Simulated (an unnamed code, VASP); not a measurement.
# SiBPC in two plane-wave programs, part 2 of 2

One calculation is typed for both programs; each brings its own data sets. How far apart do they land? The cell is generated by rule, not measured, and may not be a known phase. The cell is taken from a series of runs on this material, whose earlier steps may have relaxed, scaled, displaced or heated it; both programs get it as it stands.

VASP 6.6.1 and the unnamed code.

So far: The starting structure; VASP: G0W0 gap, PBEsol.

The structure was built from a prototype and need not be the compound's stable phase.

## (3) the unnamed code: G0W0 gap, PBEsol

Level of this step: the unnamed code beside VASP: G0W0 on Kohn-Sham DFT, plane waves, PBEsol (unnamed code).

The unnamed code runs on its PAW soft_1 files.

The same cell, functional and mesh now go to the unnamed code, which takes its cutoff from its data sets.

File input.yaml:

```yaml
crystal:
  lattice:
    - [3.14558516, 0.0, 0.0]
    - [0.0, 4.4642341616, -3.215e-07]
    - [0.0, -4.549e-07, 6.3290139136]
  atoms:
    - { symbol: B, position: [0.0, -0.0372303766, 0.1066363553] }
    - { symbol: P, position: [0.5, 0.220635989, 0.1416785451] }
    - { symbol: B, position: [0.5, 0.4627694246, 0.4034763715] }
    - { symbol: P, position: [0.0, 0.7206358291, 0.3684342424] }
    - { symbol: Si, position: [0.0, 0.0396981793, 0.6470593502] }
    - { symbol: C, position: [0.5, 0.2768961569, 0.6285279624] }
    - { symbol: Si, position: [0.5, 0.5396982904, 0.8630534045] }
    - { symbol: C, position: [0.0, 0.7768965074, 0.8815848335] }
kpoints:
  mp_grid: { grid: [4, 4, 2] }
hamiltonian:
  xc: pbesol
  pseudopotentials: { kind: paw, paw: { folder: soft_1 }, xc_functional: pbe }
scf:
  occupations: { method: fixed }
gw:
  n_empty_bands: 172
  ecut_chi: 90.0
  qp_bands: [v2, c2]
  qp_kpoints: band_edges
  screening: { model: contour_deformation }
```

The run is started by

```sh
> dft run input.yaml --threads 4 --pin off --max-ram 17510MiB --backend cpu --events-out ev --progress --plain --runs-dir out
```

Numbers of over 12 decimals in the logs are rounded to 6 here.

Log:

```text
Warning: the atoms were moved onto the symmetric positions of the space group found under crystal.symmetry.tolerance 1.0e-5 (fractional; no operation is sought that the atoms, as they stand in a round, miss by more than twice it, and no atom is moved by as much as it), and the run uses the moved positions. Before a round's move an operation carried an atom to 1.58e-6 Å from where it should land, the largest such dist [...]
Engine: dft, aarch64-unknown-linux-gnu
Pseudopotentials: kind: paw
Pseudopotential: B, paw, valence charge 3, recommended cutoff 420 eV (normal), soft_1/B.paw
Pseudopotential: P, paw, valence charge 5, recommended cutoff 420 eV (normal), soft_1/P.paw
Pseudopotential: Si, paw, valence charge 4, recommended cutoff 420 eV (normal), soft_1/Si.paw
Pseudopotential: C, paw, valence charge 4, recommended cutoff 420 eV (normal), soft_1/C.paw
Functional definition: PBEsol
  exchange = pbesol_x
  correlation = pbesol_c
Crystal: 8 atoms, lattice volume = 88.876 Å³
Basis set: ecut = 420 eV, 1717 PW (Γ)
Bands: 24, of which v1, the nominal top of the filled ones, is band 16 counted from 1 (15 counted from 0)
Symmetry: 4 space group operations
Space group: Pmn21 (ITA 31), of the structure as read, at distance tolerance 4.5e-5 Å
k-points: 18 of 32 (time reversal used)
Non-local potential: B, projectors of the file, l = 0: 2, l = 1: 2, l = 2: 1
Non-local potential: P, projectors of the file, l = 0: 2, l = 1: 2, l = 2: 1
Non-local potential: Si, projectors of the file, l = 0: 2, l = 1: 2, l = 2: 1
Non-local potential: C, projectors of the file, l = 0: 2, l = 1: 2, l = 2: 1
PAW form: soft (Blöchl's): semilocal exchange-correlation on the pseudo side does not see the compensation charge
PAW frozen core: B, regenerated for the run's functional, and the local potential with it (the file was generated under x = pbe(κ = 0.804, μ = 0.219515), c = pbe(β = 0.066725))
PAW frozen core: P, regenerated for the run's functional, and the local potential with it (the file was generated under x = pbe(κ = 0.804, μ = 0.219515), c = pbe(β = 0.066725))
PAW frozen core: Si, regenerated for the run's functional, and the local potential with it (the file was generated under x = pbe(κ = 0.804, μ = 0.219515), c = pbe(β = 0.066725))
PAW frozen core: C, regenerated for the run's functional, and the local potential with it (the file was generated under x = pbe(κ = 0.804, μ = 0.219515), c = pbe(β = 0.066725))
PAW one-centre angular grid: B, 110 points (default); XC on 64 Gauss nodes
PAW one-centre angular grid: P, 110 points (default); XC on 64 Gauss nodes
PAW one-centre angular grid: Si, 110 points (default); XC on 64 Gauss nodes
PAW one-centre angular grid: C, 110 points (default); XC on 64 Gauss nodes
Initial density: superposition of atomic densities (chi_scale 0.1, normalization cell, long waves kept (reshape's long-wave potential 0.06 eV rms))
Initial wavefunctions: pseudopotential atomic-orbital guess
Functional: x = pbesol(κ = 0.804, μ = 0.123457), c = pbesol(β = 0.046)
SCF iter   1: F=—  HF=-3527.395304 eV  |F-HF|=—  |Δ(HF+E_count)|=         —  Δρ=1.03e-1  dr2=1.21e1  ethr=3.10e-3  ⟨swp⟩=5.1  Hψ=2066  notcnv=0  defer=82
preconditioner: auto → none  [insulator: Δε(μ)=1.663 eV  Ē_g=11.557 eV  n_scr=16 (ndim 8)  ℏωp=22.3 eV  f_vac=0.000  ε∞_Penn≈4.7]
SCF iter   2: F=—  HF=-3524.088392 eV  |F-HF|=—  |Δ(HF+E_count)|=    3.31e0  Δρ=4.32e-2  dr2=1.65e0  ethr=3.10e-3  ⟨swp⟩=4.3  Hψ=1162  notcnv=0  defer=106
SCF iter   3: F=—  HF=-3523.655938 eV  |F-HF|=—  |Δ(HF+E_count)|=   4.32e-1  Δρ=1.75e-2  dr2=2.29e-1  ethr=3.10e-3  ⟨swp⟩=3.1  Hψ=821  notcnv=0  defer=105
SCF iter   4: F=—  HF=-3523.643280 eV  |F-HF|=—  |Δ(HF+E_count)|=   1.27e-2  Δρ=7.69e-3  dr2=1.62e-1  ethr=7.14e-4  ⟨swp⟩=3.3  Hψ=705  notcnv=0  defer=108
SCF iter   5: F=—  HF=-3523.605384 eV  |F-HF|=—  |Δ(HF+E_count)|=   3.79e-2  Δρ=2.03e-3  dr2=2.01e-3  ethr=5.07e-4  ⟨swp⟩=2.8  Hψ=653  notcnv=0  defer=108
SCF iter   6: F=—  HF=-3523.605382 eV  |F-HF|=—  |Δ(HF+E_count)|=   2.20e-6  Δρ=3.85e-4  dr2=6.67e-5  ethr=6.27e-6  ⟨swp⟩=2.5  Hψ=652  notcnv=0  defer=108
SCF iter   7: F=—  HF=-3523.605393 eV  |F-HF|=—  |Δ(HF+E_count)|=   1.11e-5  Δρ=7.36e-5  dr2=3.64e-6  ethr=2.08e-7  ⟨swp⟩=2.6  Hψ=717  notcnv=0  defer=108
SCF iter   8: F=—  HF=-3523.605394 eV  |F-HF|=—  |Δ(HF+E_count)|=   3.33e-7  Δρ=1.87e-5  dr2=2.00e-7  ethr=1.14e-8  ⟨swp⟩=2.1  Hψ=638  notcnv=0  defer=108
SCF iter   9: F=-3523.605394 eV  HF=-3523.605394 eV  |F-HF|=1.01e-8  |Δ(HF+E_count)|=   2.76e-8  Δρ=6.62e-6  dr2=1.33e-8  ethr=3.13e-10  ⟨swp⟩=12.1  Hψ=2421  notcnv=0
SCF 1 converged in 9 iterations: F = -3523.605394 eV  dr2 = 1.33e-8
  greatest PAW one-centre occupation: 0.766 electrons in one spin orbital (limit 2), on the P atom at site 1 (counted from 0), in its partial waves of l = 0
NSCF: frozen V_eff on 18 k-points
G₀W₀ screening: q 1/18
[... further progress lines ...]
SCF converged after 9 iterations
Free energy (F): -3523.605394 eV
Harris-Foulkes:  -3523.605394 eV  (|F-HF|=1.01e-8)
Internal energy: -3523.605394 eV  (E = F + TS)
E sigma→0 (E₀):  -3523.605394 eV
Fermi energy:    9.802477 eV
--- Per-component energies (eV) ---
  E_band       = 97.934508
  E_kinetic    = 504.780017
  E_local      = -326.639503  (includes V_loc(G=0)·N_el)
  E_nonlocal   = 171.457254
  E_hartree    = 102.806059
  E_xc         = -420.696824
  E_vxc        = -418.126588  (∫ρ·V_xc dr)
  E_paw        = -2424.037015  (= ΣΔE_a)
  E_vpaw       = -39.148100  (= ΣTr[D̂ρ^β])
  E_aug_tail   = 0.000117  (compensation charges beyond the density's cutoff)
  E_ewald      = -1131.502435
  E_core_change = 0.226936  (= ΣΔE_core)
  E_smearing   = -0.000000  (= −TS)
  E_closure    = -0.000000  (closes the sum)
  Σ components = -3523.605394   (vs F -3523.605394, Δ=0.00e0)
--- Band table (eV; the first three rows and the last of 18) ---
  k-point 0: bands = [... 12 lower, 7.9228, 9.1400, 9.5433, 9.8025, 10.5512, 11.6330, 13.4313, 13.8122, ... 4 higher]
  k-point 1: bands = [... 12 lower, 7.2870, 8.0783, 8.7183, 9.7097, 11.6364, 11.9547, 14.2428, 14.2487, ... 4 higher]
  k-point 2: bands = [... 12 lower, 8.0541, 8.3170, 8.4510, 9.0859, 10.9679, 12.2789, 12.9627, 14.1631, ... 4 higher]
  k-point 17: bands = [... 12 lower, 6.5070, 6.5070, 6.8205, 6.8205, 13.3710, 13.3710, 14.1030, 14.1030, ... 4 higher]
--- G₀W₀: contour deformation, 7 samples at zero and on the imaginary axis and 1 off it, 32 q-points, 172 empty bands' worth ---
  eigenvalues of the whole cell's RPA ε∞ on this k-mesh (on a slab, of 1 + 4πα/V) = 9.0065, 9.8142, 10.7579; static W/v taken at q = 0 is 0.099559
  gw.qp_kpoints: band_edges: 7 of 18 stored k-points solved, in 1 pass; an edge of the gap read off the rows below is read off those points alone
    valence top: of the k-points left out ik 3 came nearest to being solved in a further pass, in band 16 (counted from 1, as in the quasiparticle table): it holds the edge there only if its correction is more favourable than any solved in that band by at least 0.705 eV; those differ by 0.167 eV
    conduction bottom: of the k-points left out ik 2 came nearest to being solved in a further pass, in band 17 (counted from 1, as in the quasiparticle table): it holds the edge there only if its correction is more favourable than any solved in that band by at least 0.545 eV; those differ by 0.165 eV
    ik  band        ε_KS         Σx   Σc(E_QP)       V_xc       Z   E_QP_lin       E_QP  E_QP is
     0    15      9.5433   -17.2972     1.7038   -15.3760  0.7893     9.3256     9.3259  root
     0    16      9.8025   -17.1367     1.6641   -15.2315  0.7894     9.5611     9.5615  root
     0    17     10.5512    -7.1672    -4.1305   -11.7273  0.8062    10.9821    10.9808  root
     0    18     11.6330    -7.3078    -4.3234   -12.1015  0.8030    12.1049    12.1033  root
     1    15      8.7183   -18.0132     2.2449   -15.5137  0.7830     8.4632     8.4638  root
     1    16      9.7097   -16.9770     1.6324   -15.0876  0.7887     9.4523     9.4527  root
     1    17     11.6364    -7.1089    -4.4062   -11.9954  0.8039    12.1186    12.1168  root
     1    18     11.9547    -7.2164    -4.3811   -12.0734  0.8020    12.4324    12.4306  root
     4    15      8.3799   -17.4263     2.1731   -14.9110  0.7812     8.0367     8.0376  root
     4    16      8.3799   -17.4263     2.1731   -14.9110  0.7812     8.0367     8.0376  root
     4    17     11.9415    -7.7185    -4.3802   -12.5999  0.7980    12.4447    12.4426  root
     4    18     11.9415    -7.7185    -4.3802   -12.5999  0.7980    12.4447    12.4426  root
     8    15      8.4969   -17.3668     2.0597   -14.9769  0.7839     8.1658     8.1667  root
     8    16      8.6669   -17.3026     1.9311   -15.0946  0.7857     8.3895     8.3900  root
     8    17     11.9671    -7.3407    -4.3011   -12.1298  0.8021    12.4570    12.4551  root
     8    18     12.0376    -7.2706    -4.3132   -12.0608  0.8014    12.5163    12.5145  root
    12    15      7.8129   -17.4768     2.3028   -14.7909  0.7791     7.4286     7.4298  root
    12    16      7.8129   -17.4768     2.3028   -14.7909  0.7791     7.4286     7.4298  root
    12    17     10.4228    -7.2383    -3.9831   -11.6286  0.8086    10.8311    10.8300  root
    12    18     10.4228    -7.2383    -3.9831   -11.6286  0.8086    10.8311    10.8300  root
    15    15      6.7526   -17.2357     2.4912   -14.3361  0.7723     6.3424     6.3442  root
    15    16      6.7526   -17.2357     2.4912   -14.3361  0.7723     6.3424     6.3442  root
    15    17     11.5939    -7.3623    -4.2296   -12.0527  0.8024    12.0563    12.0547  root
    15    18     11.5939    -7.3623    -4.2296   -12.0527  0.8024    12.0563    12.0547  root
    16    15      8.0868   -17.6496     2.2074   -15.1269  0.7813     7.7706     7.7714  root
    16    16      8.0868   -17.6496     2.2074   -15.1269  0.7813     7.7706     7.7714  root
    16    17     13.1136    -8.4568    -4.5654   -13.5946  0.7913    13.6892    13.6860  root
    16    18     13.1136    -8.4568    -4.5654   -13.5946  0.7913    13.6892    13.6860  root
```

Wall time 38 s (4 threads of Arm Neoverse V1, shared host); peak memory 0.82 GiB.

## (4) Side by side

Known differences besides the potentials themselves: fixed occupations in the unnamed code, narrow Gaussian smearing in VASP; the cutoff is 420 eV in the unnamed code and 440 eV in VASP; the unnamed code makes its cores anew for this functional, VASP keeps those of its PBE data sets; VASP leaves aspherical gradient terms in its spheres out (LASPH is not set), the unnamed code keeps them; the unnamed code integrates over frequency by contour deformation, VASP on a grid of NOMEGA points; the unnamed code's G0W0 levels solve the quasiparticle equation, VASP's are linearised. Total energies have different zeros and are not compared.

Both answers:

```
                   quantity  unnamed  VASP  difference
  G0W0 gap on the mesh (eV)    1.27  1.24       +0.03
Kohn-Sham gap under it (eV)    0.62  0.61       +0.01
```

## (5) Results

```
difference in G0W0 gap on the mesh (G0W0 gap, PBEsol) : 0.032 eV
```

The difference in G0W0 gap on the mesh is 0.032 eV (G0W0 gap, PBEsol). How closely two codes agree says nothing of how well the functional describes the real material.

[Lines on the potential files, build, host, timing and source positions are cut from VASP's logs without a mark.]

[Logs are printed without paths, hosts, clocks, repeated set-up lines and the standing remarks that a program may print on its own settings, such as how far it seeks lower states.]

[Hosts, paths, dates, database ids (printed as entryN), source tags and the programs' standing remarks are cut or masked in the printed files.]
